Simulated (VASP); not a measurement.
Here is a VASP 6.6.1 calculation.

File INCAR:

```
  PREC = Accurate
  ENCUT = 830
  EDIFF = 1E-8
  ISMEAR = 0
  SIGMA = 0.01
  LREAL = F
  LASPH = T
  NELM = 120
  ALGO = Normal
  ISIF = 2
  LWAVE = F
  LCHARG = T
  METAGGA = R2SCAN
  LMIXTAU = T
  IBRION = 6
  NFREE = 2
  POTIM = 0.015
  NSW = 1
  GGA_COMPAT = F
```

The input KPOINTS:

```
Automatic mesh
0
Gamma
  8 8 8
```

The input POSCAR:

```
Li2Se
1.0
    2.7463580022      2.7463580022      0.0000000000
   -2.7463580022      2.7463580022      0.0000000000
    0.0000000000      2.7463580022      2.7463580022
Li Se
2 1
Direct
    0.2500000000      0.7500000000      0.5000000000
    0.7500000000      0.2500000000      0.5000000000
    0.0000000000      0.0000000000      0.0000000000
```

Potentials or basis: VASP PAW PBE potentials, release 64 (Li_sv, Se).

Launch:

```sh
$ cat potpaw_PBE.64/Li_sv/POTCAR potpaw_PBE.64/Se/POTCAR > POTCAR
$ mpirun -np 1 vasp_std > vasp.out
```

(1) Predict the highest phonon frequency at Γ, LO-TO splitting left out.

## Answers

(1) 432 cm⁻¹.

Caveat: the cell stands under pressure or tension, which shifts response properties.

A second look at the settings:

A setting needs another look in the VASP run above. r²SCAN is sensitive to the real-space grid, which ENCUT sets, and second derivatives magnify grid errors. So frequencies from ENCUT = 830 eV have to be checked at higher ones.

So the calculation was run again with this line in the INCAR, and nothing else changed:

```
ENCUT = 1080
```

A third run, with ENCUT = 1380, tests whether that is enough.

|  | first run | second run | third run |
| --- | --- | --- | --- |
| lowest mode of the calculated cell (cm⁻¹) | -8 | -7 | 0 |
| highest mode of the calculated cell (cm⁻¹) | 432 | 541 | 479 |

A negative frequency stands for an imaginary one. From the first run to the second the highest mode rises by 109 cm⁻¹ (25 %), and in the third it falls by 62 cm⁻¹. So a higher cutoff alone hasn't settled the frequencies, and the later runs aren't shown to be better than the first.

All runs used VASP 6.6.1, the later ones in a build with local bug fixes that don't change this comparison. The second took 18 min on one core of an Intel Xeon Platinum 8375C, on a shared host.
